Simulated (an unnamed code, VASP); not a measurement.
# WS2 (Tungstenite) in two plane-wave programs

Aim: how closely do two programs agree when they are given the same cell, functional and k mesh? The cell is taken from a series of runs on this material, whose earlier steps may have relaxed, scaled, displaced or heated it; both programs get it as it stands.

Program: the unnamed code. Level of theory: plane waves, with VASP 6.6.1 beside it; HSE06 form with 15 % exact exchange, screening 0.2078 1/A with an exact-exchange share of 0.15. Results are calculated unless marked as measured.

## 1. The structure

It takes space group P6_3/mmc (No. 194, hexagonal). The conventional cell has a = 3.153 Å, b = 3.153 Å, c = 12.323 Å, α = 90.00°, β = 90.00°, γ = 120.00°. Nearest to W lie 6 S at 2.40 Å. S has 3 W at 2.40 Å nearest. Farther neighbours and most contacts between anions are not listed.

Coordinates:

```cif
data_structure
_symmetry_space_group_name_H-M 'P6_3/mmc'
_symmetry_Int_Tables_number 194
_cell_length_a 3.1532
_cell_length_b 3.1532
_cell_length_c 12.3230
_cell_angle_alpha 90.000
_cell_angle_beta 90.000
_cell_angle_gamma 120.000
_cell_volume 106.11
loop_
_atom_site_label
_atom_site_type_symbol
_atom_site_symmetry_multiplicity
_atom_site_Wyckoff_symbol
_atom_site_fract_x
_atom_site_fract_y
_atom_site_fract_z
_atom_site_occupancy
W1 W 2 c 0.33333 0.66667 0.25000 1
S1 S 4 f 0.33333 0.66667 0.62250 1
```

## 2. VASP: G0W0 gap, HSE06 form with 15 % exact exchange, screening 0.2078 1/A with an exact-exchange share of 0.15

Quasiparticle shifts depend on high empty states and on the cores, so they are the hardest test of two PAW sets.

Lines of VASP's logs that name or quote its potential files are left out.

The run reads the wave functions of an earlier VASP run, which isn't shown here.

File INCAR:

```
SYSTEM = WS2
PREC = Accurate
ENCUT = 340
ISMEAR = 0
SIGMA = 0.01
LREAL = .FALSE.
LHFCALC = .TRUE.
AEXX = 0.15
GGA = PE
HFSCREEN = 0.2078
LASPH = .TRUE.
NBANDS = 472
PRECFOCK = Fast
ALGO = EVGW0
NELMGW = 1
ENCUTGW = 150
NOMEGA = 64
NBANDSGW = 40
LWAVE = .FALSE.
LCHARG = .FALSE.
```

File POSCAR:

```
WS2
1.0
    3.1532000000      0.0000000000      0.0000000000
   -1.5766000000      2.7307513032      0.0000000000
    0.0000000000      0.0000000000     12.3230000000
W S
2 4
Direct
    0.3333333333      0.6666666667      0.2500000000
    0.6666666667      0.3333333333      0.7500000000
    0.3333333333      0.6666666667      0.6225000000
    0.6666666667      0.3333333333      0.1225000000
    0.3333333333      0.6666666667      0.8775000000
    0.6666666667      0.3333333333      0.3775000000
```

File KPOINTS:

```
Automatic mesh
0
Gamma
6 6 2
0 0 0
```

Potentials, in the order of the species: W_sv_GW and S_GW (PBE family, release 64).

Run with:

```sh
$ mpirun -np 8 vasp_std
```

Numbers of over 12 decimals in the logs are rounded to 6 here.

The program printed:

```text
[banner, memory and clock lines left out]
running    8 mpi-ranks, on    1 nodes
 distrk:  each k-point on    8 cores,    1 groups
 distr:  one band on    1 cores,    8 groups

 POSCAR found type information on POSCAR W S
 POSCAR found :  2 types and       6 ions
|                                                                             |
|           W    W    AA    RRRRR   N    N  II  N    N   GGGG   !!!           |
|           W    W   A  A   R    R  NN   N  II  NN   N  G    G  !!!           |
|           W    W  A    A  R    R  N N  N  II  N N  N  G       !!!           |
|           W WW W  AAAAAA  RRRRR   N  N N  II  N  N N  G  GGG   !            |
|           WW  WW  A    A  R   R   N   NN  II  N   NN  G    G                |
|           W    W  A    A  R    R  N    N  II  N    N   GGGG   !!!           |
|                                                                             |
|     For optimal performance we recommend to set                             |
|       NCORE = 2 up to number-of-cores-per-socket                            |
|     NCORE specifies how many cores store one orbital (NPAR=cpu/NCORE).      |
|     This setting can greatly improve the performance of VASP for DFT.       |
|     The default, NCORE=1 might be grossly inefficient on modern             |
|     multi-core architectures or massively parallel machines. Do your [...]  |
|     Unfortunately you need to use the default for GW and RPA                |
|     calculations (for HF NCORE is supported but not extensively tested      |
|     yet).                                                                   |
|                                                                             |

|                                                                             |
|           W    W    AA    RRRRR   N    N  II  N    N   GGGG   !!!           |
|           W    W   A  A   R    R  NN   N  II  NN   N  G    G  !!!           |
|           W    W  A    A  R    R  N N  N  II  N N  N  G       !!!           |
|           W WW W  AAAAAA  RRRRR   N  N N  II  N  N N  G  GGG   !            |
|           WW  WW  A    A  R   R   N   NN  II  N   NN  G    G                |
|           W    W  A    A  R    R  N    N  II  N    N   GGGG   !!!           |
|                                                                             |
|     The default for ENCUTGWSOFT is different in this version of VASP.       |
|     please manually set ENCUTGWSOFT =150 in the INCAR file.                 |
|                                                                             |

 LDA part: xc-table for (Slater+PW92), standard interpolation
 found WAVECAR, reading the header
 POSCAR, INCAR and KPOINTS ok, starting setup
 FFT: planning ... GRIDC
 FFT: planning ... GRID_SOFT
 FFT: planning ... GRID
 reading WAVECAR
 the WAVECAR file was read successfully
 initial charge from wavefunction

 The Fermi energy was updated, please check that it is located mid-gap
 values below the HOMO (VB) or above the LUMO (CB) will cause erroneous energies
 E-fermi :   8.3161

 calculate exact exchange contribution
 the WAVEDER file was read successfully
|                                                                             |
|           W    W    AA    RRRRR   N    N  II  N    N   GGGG   !!!           |
|           W    W   A  A   R    R  NN   N  II  NN   N  G    G  !!!           |
|           W    W  A    A  R    R  N N  N  II  N N  N  G       !!!           |
|           W WW W  AAAAAA  RRRRR   N  N N  II  N  N N  G  GGG   !            |
|           WW  WW  A    A  R   R   N   NN  II  N   NN  G    G                |
|           W    W  A    A  R    R  N    N  II  N    N   GGGG   !!!           |
|                                                                             |
|     Automatic setting of frequency mesh for GW failed. Frequency mesh       |
|     properly not suitable for determining QP energies. Consider             |
|     increasing number of kpoints.                                           |
|                                                                             |

energies w=
    0.000    0.000    0.844    0.000    1.686    0.000    2.524    0.000
    3.357    0.000    4.183    0.000    5.001    0.000    5.810    0.000
    6.608    0.000    7.397    0.000    8.174    0.000    8.941    0.000
    9.697    0.000   10.443    0.000   11.180    0.000   11.908    0.000
   12.629    0.000   13.343    0.000   14.051    0.000   14.755    0.000
   15.457    0.000   16.156    0.000   16.856    0.000   17.557    0.000
   18.262    0.000   18.971    0.000   19.687    0.000   20.412    0.000
   21.148    0.000   21.897    0.000   22.662    0.000   23.446    0.000
   24.250    0.000   25.079    0.000   25.936    0.000   26.826    0.000
   27.752    0.000   28.719    0.000   29.735    0.000   30.804    0.000
   31.935    0.000   33.136    0.000   34.419    0.000   35.793    0.000
   37.275    0.000   38.881    0.000   40.630    0.000   42.548    0.000
   44.666    0.000   47.019    0.000   49.655    0.000   52.632    0.000
   56.027    0.000   59.938    0.000   64.498    0.000   69.885    0.000
   76.350    0.000   84.253    0.000   94.132    0.000  106.825    0.000
  123.717    0.000  147.276    0.000  182.357    0.000  240.019    0.000
 responsefunction array rank=     456
 LDA part: xc-table for (Slater+PW92), standard interpolation

 allocating   8 responsefunctions rank=   456
 shmem allocating  64 responsefunctions rank=   456
 response function shared by NCSHMEM nodes    1
 Doing            8  frequencies on each core in blocks of           64
NQ=   1    0.0000    0.0000    0.0000,
|.........|.........|.........|.........|.........|.........|.........|.........
 performed       2198000 updates of chi_q(r,r)
 total number of BLAS operations       3389.52 Gflops
NQ=   2    0.1667   -0.0000    0.0000,
|.........|.........|.........|.........|.........|.........|.........|.........
 performed       6133000 updates of chi_q(r,r)
 total number of BLAS operations       9346.97 Gflops
NQ=   3    0.3333   -0.0000    0.0000,
|.........|.........|.........|.........|.........|.........|.........|.........
 performed      10068000 updates of chi_q(r,r)
 total number of BLAS operations      15497.69 Gflops
NQ=   4    0.5000   -0.0000    0.0000,
|.........|.........|.........|.........|.........|.........|.........|.........
 performed      13021000 updates of chi_q(r,r)
 total number of BLAS operations      20114.00 Gflops
NQ=   5    0.1667    0.1667    0.0000,
|.........|.........|.........|.........|.........|.........|.........|.........
 performed      16956000 updates of chi_q(r,r)
 total number of BLAS operations      26016.79 Gflops
NQ=   6    0.3333    0.1667    0.0000,
|.........|.........|.........|.........|.........|.........|.........|.........
 performed      21344000 updates of chi_q(r,r)
 total number of BLAS operations      33094.67 Gflops
NQ=   7    0.3333    0.3333    0.0000,
|.........|.........|.........|.........|.........|.........|.........|.........
 performed      23920000 updates of chi_q(r,r)
 total number of BLAS operations      37323.73 Gflops
NQ=   8    0.0000    0.0000    0.5000,
|.........|.........|.........|.........|.........|.........|.........|.........
 performed      26118000 updates of chi_q(r,r)
 total number of BLAS operations      40790.90 Gflops
NQ=   9    0.1667   -0.0000    0.5000,
|.........|.........|.........|.........|.........|.........|.........|.........
 performed      30053000 updates of chi_q(r,r)
 total number of BLAS operations      46720.98 Gflops
NQ=  10    0.3333   -0.0000    0.5000,
|.........|.........|.........|.........|.........|.........|.........|.........
 performed      33988000 updates of chi_q(r,r)
 total number of BLAS operations      52705.85 Gflops
NQ=  11    0.5000   -0.0000    0.5000,
|.........|.........|.........|.........|.........|.........|.........|.........
 performed      36941000 updates of chi_q(r,r)
 total number of BLAS operations      57364.04 Gflops
NQ=  12    0.1667    0.1667    0.5000,
|.........|.........|.........|.........|.........|.........|.........|.........
 performed      40876000 updates of chi_q(r,r)
 total number of BLAS operations      63131.29 Gflops
NQ=  13    0.3333    0.1667    0.5000,
|.........|.........|.........|.........|.........|.........|.........|.........
 performed      45264000 updates of chi_q(r,r)
 total number of BLAS operations      70114.90 Gflops
NQ=  14    0.3333    0.3333    0.5000,
|.........|.........|.........|.........|.........|.........|.........|.........
 performed      47840000 updates of chi_q(r,r)
 total number of BLAS operations      74400.16 Gflops
 resolving degeneracies of screened two electron integrals

 calculate QP shifts <psi_nk| G(iteration)W_0 |psi_nk>: iteration 1
 entering main loop
```

Parts of OUTCAR (step 2):

```text
ion  position               nearest neighbor table
   1  0.333  0.667  0.250-   4 2.40   6 2.40   4 2.40   6 2.40   4 2.40   6 2.40
   2  0.667  0.333  0.750-   3 2.40   5 2.40   3 2.40   5 2.40   3 2.40   5 2.40
   3  0.333  0.667  0.623-   2 2.40   2 2.40   2 2.40
   4  0.667  0.333  0.123-   1 2.40   1 2.40   1 2.40
   5  0.333  0.667  0.877-   2 2.40   2 2.40   2 2.40
   6  0.667  0.333  0.377-   1 2.40   1 2.40   1 2.40

  LATTYP: Found a hexagonal cell.
 ALAT       =     3.1532000000
 C/A-ratio  =     3.9080933655

 Subroutine GETGRP returns: Found 24 space group operations
 (whereof 12 operations were pure point group operations)

The static configuration has the point symmetry D_3d.
 The point group associated with its full space group is D_6h.

 Found     14 irreducible k-points:

   k-points           NKPTS =     14   k-points in BZ     NKDIM =     72   number of bands    NBANDS=    472

   dimension x,y,z NGX =    20 NGY =   20 NGZ =   80
   dimension x,y,z NGXF=    40 NGYF=   40 NGZF=  160

   ENCUT  =  340.0 eV  24.99 Ry    5.00 a.u.   4.74  4.74 18.53*2*pi/ulx,y,z

   NELECT =      52.0000    total number of electrons

  energy-cutoff  :      340.00
  volume of cell :      106.11
      direct lattice vectors                 reciprocal lattice vectors
     3.153200000  0.000000000  0.000000000     0.317138145  0.183099794  0.000000000
    -1.576600000  2.730751303  0.000000000     0.000000000  0.366199587  0.000000000
     0.000000000  0.000000000 12.323000000     0.000000000  0.000000000  0.081149071

 k-points in reciprocal lattice and weights: Automatic mesh
   0.00000000  0.00000000  0.00000000       0.014
   0.16666667 -0.00000000  0.00000000       0.083
   0.33333333 -0.00000000  0.00000000       0.083
   0.50000000 -0.00000000  0.00000000       0.042
   0.16666667  0.16666667  0.00000000       0.083
   0.33333333  0.16666667  0.00000000       0.167
   0.33333333  0.33333333  0.00000000       0.028
   0.00000000  0.00000000  0.50000000       0.014
   0.16666667 -0.00000000  0.50000000       0.083
[...]
0.33333333  0.16666667  0.50000000       0.167
   0.33333333  0.33333333  0.50000000       0.028

 E-fermi :   8.3161

 QP shifts <psi_nk| G(iteration)W_0 |psi_nk>: iteration 1
 for sc-GW calculations column KS-energies equals QP-energies in previous step
 and V_xc(KS)=  KS-energies - (<T + V_ion + V_H > + <T+V_H+V_ion>^1  + <V_x>^1)
 k-point   1 :       0.0000    0.0000    0.0000
  band No.  KS-energies  QP-energies   sigma(KS)   V_xc(KS)     V^pw_x(r,r')   Z            occupation Imag(sigma)
    ...
     23       5.3339       5.1464     -15.7438     -15.5025     -17.1729       0.7770       2.0000       0.1894
     24       5.9827       5.6604     -14.5825     -14.1680     -16.4128       0.7775       2.0000       0.2091
     25       6.3832       6.2151     -14.5242     -14.3086     -15.4121       0.7801       2.0000       0.1605
     26       7.6729       7.5358     -15.5428     -15.3668     -15.9722       0.7790       2.0000       0.1022
     27      10.3932      10.6480     -14.3719     -14.6985     -10.2341       0.7802       0.0000      -0.2445
     28      10.3932      10.6480     -14.3719     -14.6985     -10.2341       0.7802       0.0000      -0.2445
     29      10.4048      10.6527     -14.2902     -14.6077     -10.1416       0.7806       0.0000      -0.2452
     30      10.4048      10.6527     -14.2902     -14.6077     -10.1416       0.7806       0.0000      -0.2452
    ...

 k-point   2 :       0.1667   -0.0000    0.0000
  band No.  KS-energies  QP-energies   sigma(KS)   V_xc(KS)     V^pw_x(r,r')   Z            occupation Imag(sigma)
    ...
     23       5.1511       4.8594     -14.5145     -14.1388     -16.4034       0.7764       2.0000       0.2239
     24       6.0381       5.7302     -14.5857     -14.1897     -16.3997       0.7773       2.0000       0.2047
     25       6.3282       6.1854     -14.8643     -14.6807     -15.8381       0.7776       2.0000       0.1654
     26       6.7797       6.6373     -15.1613     -14.9782     -15.9595       0.7779       2.0000       0.1414
     27       9.5898       9.7456     -13.8222     -14.0214      -9.9960       0.7820       0.0000      -0.2217
     28      10.0390      10.2389     -14.4142     -14.6722     -10.5367       0.7753       0.0000      -0.2385
     29      10.2494      10.4990     -14.2544     -14.5720     -10.0041       0.7861       0.0000      -0.2446
     30      10.2909      10.4887     -14.5606     -14.8163     -10.5518       0.7736       0.0000      -0.2570
    ...

 k-point   3 :       0.3333   -0.0000    0.0000
  band No.  KS-energies  QP-energies   sigma(KS)   V_xc(KS)     V^pw_x(r,r')   Z            occupation Imag(sigma)
    ...
     23       5.2083       4.9696     -14.9750     -14.6666     -16.8408       0.7741       2.0000       0.2244
     24       5.3438       5.1144     -15.1058     -14.8102     -16.9010       0.7761       2.0000       0.2162
     25       5.4989       5.3403     -14.4065     -14.2031     -15.6880       0.7796       2.0000       0.2059
     26       5.7915       5.6463     -14.7307     -14.5442     -15.9620       0.7787       2.0000       0.1927
     27       9.6813       9.8586     -14.0857     -14.3128     -10.0747       0.7810       0.0000      -0.2381
     28       9.9520      10.2004     -15.2227     -15.5441     -11.0650       0.7728       0.0000      -0.2554
     29      10.1252      10.3735     -15.3705     -15.6926     -11.1466       0.7709       0.0000      -0.2656
     30      10.4985      10.7097     -14.7546     -15.0275     -10.4902       0.7739       0.0000      -0.2823
    ...

 k-point   4 :       0.5000   -0.0000    0.0000
  band No.  KS-energies  QP-energies   sigma(KS)   V_xc(KS)     V^pw_x(r,r')   Z            occupation Imag(sigma)
    ...
     23       5.5278       5.2490     -14.6595     -14.3015     -16.4796       0.7786       2.0000       0.2110
     24       5.7398       5.4710     -14.8341     -14.4894     -16.5774       0.7797       2.0000       0.2014
     25       5.8157       5.5799     -13.9840     -13.6839     -15.3466       0.7856       2.0000       0.1898
     26       6.0117       5.8187     -14.4205     -14.1739     -15.6733       0.7826       2.0000       0.1812
     27      10.3847      10.6682     -16.2069     -16.5768     -11.6597       0.7663       0.0000      -0.2986
     28      10.4323      10.7137     -16.2301     -16.5977     -11.6564       0.7655       0.0000      -0.3027
     29      10.6789      10.8814     -14.8806     -15.1427     -10.3781       0.7725       0.0000      -0.3101
     30      10.9903      11.2185     -15.7865     -16.0842     -11.0993       0.7666       0.0000      -0.3420
    ...

[... 4 further parts left out ...]
```

This run has no spin polarisation, so a moment on W, if there is one, isn't seen.

## Rerun on a finer frequency grid

Before these numbers are used, one warning in the log of VASP's run of step 2 needs an answer:

```text
 -----------------------------------------------------------------------------
|                                                                             |
|           W    W    AA    RRRRR   N    N  II  N    N   GGGG   !!!           |
|           W    W   A  A   R    R  NN   N  II  NN   N  G    G  !!!           |
|           W    W  A    A  R    R  N N  N  II  N N  N  G       !!!           |
|           W WW W  AAAAAA  RRRRR   N  N N  II  N  N N  G  GGG   !            |
|           WW  WW  A    A  R   R   N   NN  II  N   NN  G    G                |
|           W    W  A    A  R    R  N    N  II  N    N   GGGG   !!!           |
|                                                                             |
|     Automatic setting of frequency mesh for GW failed. Frequency mesh       |
|     properly not suitable for determining QP energies. Consider             |
|     increasing number of kpoints.                                           |
|                                                                             |
 -----------------------------------------------------------------------------
```

With NOMEGA = 64 and the range left to VASP, the grid reaches 240 eV, and near 10 eV its points lie 0.75 eV apart. Its first step, 0.84 eV, is too large beside a starting gap of 1.29 eV. The warning suggests more k points, but the grid itself can be refined on the same mesh. Unless CSHIFT is set, fewer frequencies also mean a wider broadening of the response, and a wide broadening shifts the quasiparticle levels.

The rerun takes more frequencies, sets the end of the grid's dense part (OMEGAMAX), and fixes CSHIFT so that grid and broadening can be tested one at a time. After a fresh ground state and empty bands, the GW step runs with these changes:

```diff
-NOMEGA = 64
+NOMEGA = 384
+MAXMEM = 1400
+OMEGAMAX = 30
+CSHIFT = 0.2
```

MAXMEM only caps each rank's memory. Started by `mpirun -np 8 vasp_std`, it gives these band edges in OUTCAR:

```text
 k-point   1 :       0.0000    0.0000    0.0000
  band No.  KS-energies  QP-energies   sigma(KS)   V_xc(KS)     V^pw_x(r,r')   Z            occupation Imag(sigma)
    ...
     26       7.6729       7.5556     -15.5184     -15.3668     -15.9722       0.7735       2.0000       0.0038
    ...
 k-point   5 :       0.1667    0.1667    0.0000
  band No.  KS-energies  QP-energies   sigma(KS)   V_xc(KS)     V^pw_x(r,r')   Z            occupation Imag(sigma)
    ...
     27       8.9592       9.0442     -13.5825     -13.6911      -9.8676       0.7821       0.0000      -0.0412
```

The series that tests it:

| run | NOMEGA | OMEGAMAX (eV) | CSHIFT (eV) | spacing near 10 eV (eV) | grid warning | gap (eV) |
| --- | --- | --- | --- | --- | --- | --- |
| first run | 64 | default | default | 0.75 | yes | 1.578 |
| the same again | 64 | default | default | 0.75 | yes | 1.578 |
| test | 192 | 30 | 0.4 | 0.30 | no | 1.498 |
| test | 192 | 30 | 0.2 | 0.30 | no | 1.489 |
| rerun | 384 | 30 | 0.2 | 0.15 | no | 1.489 |

Doubling the grid from 192 to 384 points moves the gap by under 1 meV, and the warning is gone. Halving the broadening from 0.4 to 0.2 eV moves it by 10 meV. So the frequency integration is now good to about 0.02 eV. Differences are taken before rounding. The first run was on 8 MPI ranks of AMD EPYC 7R43 (Zen 3), shared host. The new runs used another build of VASP 6.6.1, on 8 MPI ranks of AMD EPYC (Zen 5) in a virtual machine, shared host.

The quasiparticle gap on this mesh is 1.49 eV, not 1.58 eV: the first grid put it 0.09 eV (6 %) too high. The smallest direct gap goes from 2.51 to 2.43 eV. Anything else that rests on VASP's first quasiparticle levels still carries the first grid's error. The reruns keep the bands, response cutoff and k mesh of the first, so they say nothing about convergence in those.

(Continued in part 2 of 2.)

[Lines on the potential files, build, host, timing and source positions are cut from VASP's logs without a mark.]

[Logs are printed without paths, hosts, clocks, repeated set-up lines and the standing remarks that a program may print on its own settings, such as how far it seeks lower states.]

[Hosts, paths, dates, database ids (printed as entryN), source tags and the programs' standing remarks are cut or masked in the printed files.]
